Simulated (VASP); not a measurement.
# CaO in VASP: relaxation of the atoms with PBE

Aim: the relaxation of the atoms of CaO with PBE.

All numbers are computed with VASP 6.6.1; they aren't measurements. Logs are shortened: lines on timing, memory, paths and dates and some standing lists are left out, and cuts for length are marked.

## 1. Starting point

The cell holds a slab with vacuum, 8 atoms: a = 3.421 Å, b = 3.421 Å, c = 12.257 Å, α = 90.00°, β = 90.00°, γ = 90.00°.

The cell was built by a generator and needn't be a form met in nature.

## 2. Relaxation of the atoms, PBE

INCAR

```
PREC = Accurate ; ENCUT = 520
EDIFF = 1E-7 ; ISMEAR = 0
SIGMA = 0.03 ; LREAL = False
LASPH = True ; NELM = 120
ALGO = Normal ; ISIF = 2
LWAVE = False ; LCHARG = False
LDIPOL = True ; IDIPOL = 3
DIPOL = 0.5 0.5 0.500 ; GGA = PE
IBRION = 2 ; NSW = 90
EDIFFG = -0.01 ; KPAR = 2
```

KPOINTS

```
regular mesh
0
Gamma
  8 8 1
```

POSCAR

```
CaO
1.0
    3.4209260200      0.0000000000      0.0000000000
    0.0000000000      3.4209260200      0.0000000000
    0.0000000000      0.0000000000     12.2568800000
Ca O
4 4
Direct
    0.0000000000      0.0000000000      0.2039670800
    0.5000000000      0.5000000000      0.4013223600
    0.0000000000      0.0000000000      0.5986776400
    0.5000000000      0.5000000000      0.7960329200
    0.5000000000      0.5000000000      0.2039670800
    0.0000000000      0.0000000000      0.4013223600
    0.5000000000      0.5000000000      0.5986776400
    0.0000000000      0.0000000000      0.7960329200
```

Potentials or basis: VASP PAW PBE potentials, release 64 (Ca_sv, O).

On the command line:

```bash
> cat potpaw_PBE.64/Ca_sv/POTCAR potpaw_PBE.64/O/POTCAR > POTCAR
> mpirun -np 2 vasp_std > vasp.out
```

OUTCAR:

```text
PREC = Accurate
   ENCUT = 520
   EDIFF = 1E-7
   ISMEAR = 0
   LREAL = False
   LASPH = True
   NELM = 120
   ISIF = 2
   GGA = PE
   IBRION = 2
   NSW = 90
   EDIFFG = -0.01

 ion  position               nearest neighbor table
   1  0.000  0.000  0.204-   6 2.42   5 2.42   5 2.42   5 2.42   5 2.42
   2  0.500  0.500  0.401-   7 2.42   5 2.42   6 2.42   6 2.42   6 2.42   6 2.42
   3  0.000  0.000  0.599-   6 2.42   8 2.42   7 2.42   7 2.42   7 2.42   7 2.42
   4  0.500  0.500  0.796-   7 2.42   8 2.42   8 2.42   8 2.42   8 2.42
   5  0.500  0.500  0.204-   2 2.42   1 2.42   1 2.42   1 2.42   1 2.42
   6  0.000  0.000  0.401-   3 2.42   1 2.42   2 2.42   2 2.42   2 2.42   2 2.42
   7  0.500  0.500  0.599-   2 2.42   4 2.42   3 2.42   3 2.42   3 2.42   3 2.42
   8  0.000  0.000  0.796-   3 2.42   4 2.42   4 2.42   4 2.42   4 2.42

  LATTYP: Found a simple tetragonal cell.
 ALAT       =     3.4209260200
 C/A-ratio  =     3.5829129096

  Lattice vectors:

 A1 = (   3.4209260200,   0.0000000000,   0.0000000000)
 A2 = (   0.0000000000,   3.4209260200,   0.0000000000)
 A3 = (   0.0000000000,   0.0000000000,  12.2568800000)

Analysis of symmetry for initial positions (statically):
=====================================================================
 Subroutine PRICEL returns:
 Original cell was already a primitive cell.

 Routine SETGRP: Setting up the symmetry group for a
 simple tetragonal supercell.

 Subroutine GETGRP returns: Found 16 space group operations
 (whereof  8 operations were pure point group operations)
 out of a pool of 16 trial point group operations.

The static configuration has the point symmetry C_4v.
 The point group associated with its full space group is D_4h.

Analysis of symmetry for dynamics (positions and initial velocities):
=====================================================================
 Subroutine PRICEL returns:
 Original cell was already a primitive cell.

 Routine SETGRP: Setting up the symmetry group for a
 simple tetragonal supercell.

 Subroutine GETGRP returns: Found 16 space group operations
 (whereof  8 operations were pure point group operations)
 out of a pool of 16 trial point group operations.

The dynamic configuration has the point symmetry C_4v.
 The point group associated with its full space group is D_4h.

 Subroutine INISYM returns: Found 16 space group operations
 (whereof  8 operations are pure point group operations),
 and found     1 'primitive' translations

----------------------------------------------------------------------------------------

                                     Primitive cell

  volume of cell :     143.4390

  direct lattice vectors                    reciprocal lattice vectors
     3.420926020  0.000000000  0.000000000     0.292318511  0.000000000  0.000000000
     0.000000000  3.420926020  0.000000000     0.000000000  0.292318511  0.000000000
     0.000000000  0.000000000 12.256880000     0.000000000  0.000000000  0.081586831

  length of vectors
     3.420926020  3.420926020 12.256880000     0.292318511  0.292318511  0.081586831

  position of ions in fractional coordinates (direct lattice)
     0.000000000  0.000000000  0.203967080
     0.500000000  0.500000000  0.401322360
     0.000000000  0.000000000  0.598677640
     0.500000000  0.500000000  0.796032920
     0.500000000  0.500000000  0.203967080
     0.000000000  0.000000000  0.401322360
     0.500000000  0.500000000  0.598677640
     0.000000000  0.000000000  0.796032920

  ion indices of the primitive-cell ions
   primitive index   ion index
                 1           1
                 2           2
                 3           3
                 4           4
                 5           5
                 6           6
                 7           7
                 8           8

----------------------------------------------------------------------------------------

 KPOINTS: regular mesh

Automatic generation of k-mesh.
 Grid dimensions read from file:
[... 29 lines left out ...]
  0.375000  0.125000  0.000000      8.000000
  0.500000  0.125000  0.000000      4.000000
  0.250000  0.250000  0.000000      4.000000
  0.375000  0.250000  0.000000      8.000000
  0.500000  0.250000  0.000000      4.000000
  0.375000  0.375000  0.000000      4.000000
  0.500000  0.375000  0.000000      4.000000
  0.500000  0.500000  0.000000      1.000000
   k-points           NKPTS =     15   k-points in BZ     NKDIM =     15   number of bands    NBANDS=     38
   number of dos      NEDOS =    301   number of ions     NIONS =      8
   total plane-waves  NPLWV =  75264
   dimension x,y,z NGX =    28 NGY =   28 NGZ =   96
   dimension x,y,z NGXF=    56 NGYF=   56 NGZF=  192
   ions per type =               4   4
   NGX,Y,Z   is equivalent  to a cutoff of  13.61, 13.61, 13.02 a.u.
   NGXF,Y,Z  is equivalent  to a cutoff of  27.21, 27.21, 26.04 a.u.
 SYSTEM =  unknown system
   PREC   = accura    normal or accurate (medium, high low for compatibility)
   ISTART =      0    job   : 0-new  1-cont  2-samecut
   ICHARG =      2    charge: 1-file 2-atom 10-const
   ISPIN  =      1    spin polarized calculation?
   LNONCOLLINEAR =      F non collinear calculations
   LSORBIT =      F    spin-orbit coupling
   LASPH  =      T    aspherical Exc in radial PAW
   ENCUT  =  520.0 eV  38.22 Ry    6.18 a.u.   6.36  6.36 22.79*2*pi/ulx,y,z
   NELM   =    120;   NELMIN=  2; NELMDL= -5     # of ELM steps
   EDIFF  = 0.1E-06   stopping-criterion for ELM
   LREAL  =      F    real-space projection
   EDIFFG = -.1E-01   stopping-criterion for IOM
   NSW    =     90    number of steps for IOM
   IBRION =      2    ionic relax: 0-MD 1-quasi-New 2-CG
   NFREE  =      1    steps in history (QN), initial steepest desc. (CG)
   ISIF   =      2    stress and relaxation
   ISYM   =      2    0-nonsym 1-usesym 2-fastsym
   POTIM  = 0.5000    time-step for ionic-motion
   TEBEG  =    0.0;   TEEND  =   0.0 temperature during run
   PSTRESS=    0.0 pullay stress
   NELECT =      64.0000    total number of electrons
   NUPDOWN=      -1.0000    fix difference up-down
   EMIN   =  10.00;   EMAX   =-10.00  energy-range for DOS
   EFERMI =   0.00;   METHOD = LEGACY
   ISMEAR =     0;   SIGMA  =   0.03  broadening in eV -4-tet -1-fermi 0-gaus
   EFERMI_NEDOS =   21; number of points for ismear=-14 and -15
   IALGO  =     38    algorithm
   IMIX   =      4    mixing-type and parameters
     AMIX     =   0.40;   BMIX     =  1.00
     AMIX_MAG =   1.60;   BMIX_MAG =  1.00
  volume/ion in A,a.u.               =      17.93       121.00
  Fermi-wavevector in a.u.,A,eV,Ry     =   1.250967  2.363984 21.291995  1.564917
  Thomas-Fermi vector in A             =   2.384936
   LORBIT       =      0    0 simple, 1 ext, 2 COOP (PROOUT), +10 PAW based schemes
   GGA     = PE    functional components
   LHFCALC =     F    Hartree Fock is set to
   AEXX    =    0.0000 exact exchange contribution
   IVDW    =     0    specifies the selected vdW correction
   LEPSILON=     F    determine dielectric tensor
   LRPA    =     F    only Hartree local field effects (RPA)
 conjugate gradient relaxation of ions
 non-spin polarized calculation
 Gauss-broadening in eV      SIGMA  =   0.03
  energy-cutoff  :      520.00
  volume of cell :      143.44
 maximum number of plane-waves:      3895
 NGX is ok and might be reduce to    28
   NGX = 13   NGY = 13   NGZ = 45

--------------------------------------- Ionic step        1  -------------------------------------------

 number of electron      64.0000006 magnetization

 Free energy of the ion-electron system (eV)
  ---------------------------------------------------
  ext. energy  EPLUGINS =         0.00000000
  ---------------------------------------------------
  free energy    TOTEN  =       -50.28908432 eV

  energy without entropy =      -50.28908432  energy(sigma->0) =      -50.28908432

------------------------ aborting loop because EDIFF is reached ----------------------------------------

  FORCE on cell =-STRESS in cart. coord.  units (eV):
  Direction    XX          YY          ZZ          XY          YZ          ZX
  --------------------------------------------------------------------------------------
  -------------------------------------------------------------------------------------
  Total       -3.0553427     -3.0553427     -1.2616451      0.0000000     -0.0000000      0.0000000
  in kB      -34.1274010    -34.1274010    -14.0922551      0.0000000     -0.0000000      0.0000000
  external PRESSURE =     -27.4490190 kB  Pullay stress =       0.0000000 kB
[... 107 lines left out ...]
  FREE ENERGIE OF THE ION-ELECTRON SYSTEM (eV)
  ---------------------------------------------------
  free  energy   TOTEN  =       -50.2988514775 eV

  energy  without entropy=      -50.2988514775  energy(sigma->0) =      -50.29885148

 dipolmoment           0.000000      0.000000      0.000000 electrons x Angstroem

[... ionic steps 4 to 8 ...]

--------------------------------------- Ionic step        9  -------------------------------------------

 number of electron      63.9999984 magnetization

------------------------ aborting loop because EDIFF is reached ----------------------------------------
[... 79 lines left out ...]
--------------------------------------- Ionic step       11  -------------------------------------------

 number of electron      63.9999992 magnetization

 dipolmoment           0.000000      0.000000     -0.000000 electrons x Angstroem

 Free energy of the ion-electron system (eV)
  ---------------------------------------------------
  ext. energy  EPLUGINS =         0.00000000
  ---------------------------------------------------
  free energy    TOTEN  =       -50.30040925 eV

  energy without entropy =      -50.30040925  energy(sigma->0) =      -50.30040925

 E-fermi :   1.1515     XC(G=0):  -8.8420

 val. band max:        1.0174884454   @ k =   0.0000   0.0000   0.0000
 cond. band min:       3.5784523548   @ k =   0.0000   0.0000   0.0000
 fundamental gap:      2.5609639094
 Fermi energy:         1.1514531817

 k-point     1 :       0.0000    0.0000    0.0000
  band No.  band energies     occupation
      1     -37.1610      2.00000
      2     -37.1606      2.00000
      3     -36.7415      2.00000
      4     -36.6823      2.00000
      5     -18.4642      2.00000
      6     -18.4417      2.00000
[... 604 lines left out ...]
     37       7.2526      0.00000
     38       7.2526      0.00000

------------------------ aborting loop because EDIFF is reached ----------------------------------------

 vacuum level on the upper side and lower side of the slab       (xc-potential included)        -2.219        -2.219

  FORCE on cell =-STRESS in cart. coord.  units (eV):
  Direction    XX          YY          ZZ          XY          YZ          ZX
  --------------------------------------------------------------------------------------
  -------------------------------------------------------------------------------------
  Total       -2.7823844     -2.7823844     -0.4479924      0.0000000      0.0000000      0.0000000
  in kB      -31.0785260    -31.0785260     -5.0039611      0.0000000      0.0000000      0.0000000
  external PRESSURE =     -22.3870044 kB  Pullay stress =       0.0000000 kB
[... 23 lines left out ...]
  FREE ENERGIE OF THE ION-ELECTRON SYSTEM (eV)
  ---------------------------------------------------
  free  energy   TOTEN  =       -50.3004092491 eV

  energy  without entropy=      -50.3004092491  energy(sigma->0) =      -50.30040925

 reached required accuracy - stopping structural energy minimisation

 vacuum level on the upper side and lower side of the slab         2.745         2.745
```

Wall time 9.4 min (2 MPI ranks of Intel Xeon Platinum 8375C at 2.90GHz (Ice Lake), shared host); peak memory 0.28 GiB.

Results:

```
Free energy                  : -50.3004 eV
Energy gained by relaxing    : 1.4 meV/atom
Ionic steps                  : 11
Largest force after relaxing : 0.007 eV/Å
Band gap on the k mesh       : 2.56 eV, direct
```

Forces in eV/Å, atoms in the order of the input:
```
Ca   0.000  0.000  0.003
Ca   0.000  0.000 -0.007
Ca   0.000  0.000  0.007
Ca   0.000  0.000 -0.003
O    0.000  0.000 -0.002
O    0.000  0.000  0.001
O    0.000  0.000 -0.001
O    0.000  0.000  0.002
```

The path:
| step | energy change (eV) | largest force (eV/Å) | pressure (GPa) |
| --- | --- | --- | --- |
| 1 | 0.0000 | 0.1714 | -2.74 |
| 2 | -0.0054 | 0.1190 | -2.69 |
| 3 | -0.0098 | 0.0787 | -2.56 |
| 4 | -0.0105 | 0.0251 | -2.49 |
| 5 | -0.0105 | 0.0278 | -2.49 |
| 6 | -0.0107 | 0.0224 | -2.45 |
| 7 | -0.0111 | 0.0249 | -2.35 |
| 8 | -0.0108 | 0.0603 | -2.14 |
| 9 | -0.0111 | 0.0346 | -2.29 |
| 10 | -0.0113 | 0.0150 | -2.27 |
| 11 | -0.0113 | 0.0075 | -2.24 |

Final structure:
```cif
data_structure
_symmetry_space_group_name_H-M 'P 1'
_symmetry_Int_Tables_number 1
_cell_length_a 3.4209
_cell_length_b 3.4209
_cell_length_c 12.2569
_cell_angle_alpha 90.000
_cell_angle_beta 90.000
_cell_angle_gamma 90.000
_cell_volume 143.44
loop_
_atom_site_label
_atom_site_type_symbol
_atom_site_fract_x
_atom_site_fract_y
_atom_site_fract_z
_atom_site_occupancy
Ca1 Ca 0.00000 0.00000 0.20583 1
Ca2 Ca 0.50000 0.50000 0.40086 1
Ca3 Ca 0.00000 0.00000 0.59914 1
Ca4 Ca 0.50000 0.50000 0.79417 1
O1 O 0.50000 0.50000 0.20727 1
O2 O 0.00000 0.00000 0.39979 1
O3 O 0.50000 0.50000 0.60021 1
O4 O 0.00000 0.00000 0.79273 1
```

As with any semilocal functional, this PBE gap is likely too small.

Checking the settings:

The output of the VASP run above holds a warning:

```
The minimum charge density times volume of the cell along the axis
of the dipole correction is larger 1E-1, which could mean that your
workfunction is not accurate as there is no field free region in
your cell. Please consider either increasing the size of your cell
along the dipole correction (vacuum dimension) or perhaps
increasing the precision of your calculation.
```

The vacuum is too thin. The density hasn't died away where the dipole correction puts its step in the potential, so the correction isn't reliable.

The run was repeated with 8 Å more vacuum around the slab, and nothing else changed.

The warning no longer appears.

|  | first run | second run |
| --- | --- | --- |
| gap on the k mesh (eV) | 2.56 | 2.85 |
| energy per atom, σ → 0 (eV) | -6.2876 | -6.2862 |

With the change the gap rises by 0.29 eV. As far as this setting goes, the second run's values are the better ones. The other settings are as before, and weren't tested.

Both runs used VASP 6.6.1, the later one in a build with local bug fixes that don't change this comparison. The second took 14 min on one core of an Intel Xeon 6975P-C, on a shared host.
